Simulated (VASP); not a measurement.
Wanted: the native input for a VASP 6.6.1 run.

- Task: single point
- Functional: PBEsol
- Potentials or basis: VASP PAW PBE potentials, release 64 (Mg_sv, F)
- Cutoff: 600 eV
- k mesh: 4 × 4 × 4
- Occupations: gaussian, width 0.1 eV
- Spin: no spin polarisation
- Dipole correction: no
- Further INCAR settings: ALGO = Normal; EDIFF = 1e-06; NBANDS = 60

The structure of MgF2 lies in POSCAR:

```
MgF2
1.0
    5.0123390000      0.0000000000      0.0000000000
    0.0000000000      5.0123390000      0.0000000000
    0.0000000000      0.0000000000      5.0123390000
Mg F
4 8
Direct
    0.0000000000      0.5000000000      0.5000000000
    0.5000000000      0.5000000000      0.0000000000
    0.5000000000      0.0000000000      0.5000000000
    0.0000000000      0.0000000000      0.0000000000
    0.3399270000      0.1600730000      0.8399270000
    0.1600730000      0.8399270000      0.3399270000
    0.8399270000      0.3399270000      0.1600730000
    0.6600730000      0.6600730000      0.6600730000
    0.3399270000      0.3399270000      0.3399270000
    0.1600730000      0.6600730000      0.8399270000
    0.8399270000      0.1600730000      0.6600730000
    0.6600730000      0.8399270000      0.1600730000
```

The input as run:

INCAR

```
  ALGO = Normal
  EDIFF = 1E-6
  ENCUT = 600
  GGA = PS
  GGA_COMPAT = False
  ISIF = 2
  ISMEAR = 0
  LASPH = True
  LCHARG = False
  LREAL = False
  LWAVE = False
  NBANDS = 60
  NELM = 120
  PREC = Accurate
  SIGMA = 0.1
```

KPOINTS

```
k-points
0
Gamma
  4 4 4
```

Potentials or basis: VASP PAW PBE potentials, release 64 (Mg_sv, F).

Launch:

```bash
$ cat potpaw_PBE.64/Mg_sv/POTCAR potpaw_PBE.64/F/POTCAR > POTCAR
$ mpirun -np 1 vasp_std > vasp.out
```

Results of the run:

```
Pressure               : -4.0 GPa
Largest force          : 0.019 eV/Å
Band gap on the k mesh : 6.55 eV
```

Caveat: the cutoff is under 1.25 times the usual one of these potentials, so pressure, stress and relaxed cells hold a basis-set (Pulay) error; the cell stands under tension; the PAW data sets were made with another functional, which shifts forces and pressure a little.

Run time: 2.4 min on 1 thread of AMD EPYC 7R43 64-Core Processor (Zen 3) (shared host), peak memory 0.22 GiB.

Checking the settings:

There is a fault in the input of the VASP run above. ENCUT = 600 eV leaves little margin over the default cutoff (ENMAX) of the Mg_sv potential. An incomplete basis shows most in the stress, where it acts as a false pressure (Pulay stress), and so also in a relaxed cell. The usual choice for stresses is about 1.3 times the largest ENMAX.

The run was repeated with this line in the INCAR, and nothing else changed:

```
ENCUT = 650
```

|  | first run | second run |
| --- | --- | --- |
| pressure (GPa) | -4.01 | -4.30 |
| gap on the k mesh (eV) | 6.55 | 6.55 |
| largest force on an atom (eV/Å) | 0.019 | 0.018 |

With the change the pressure falls by 0.29 GPa. As far as this setting goes, the second run's values are the better ones. The other settings and the input cell are as before, and weren't tested.

Both runs used VASP 6.6.1, the later one in a build with local bug fixes that don't change this comparison. The second took 73 s on one core of an Intel Xeon 6975P-C, on a shared host.
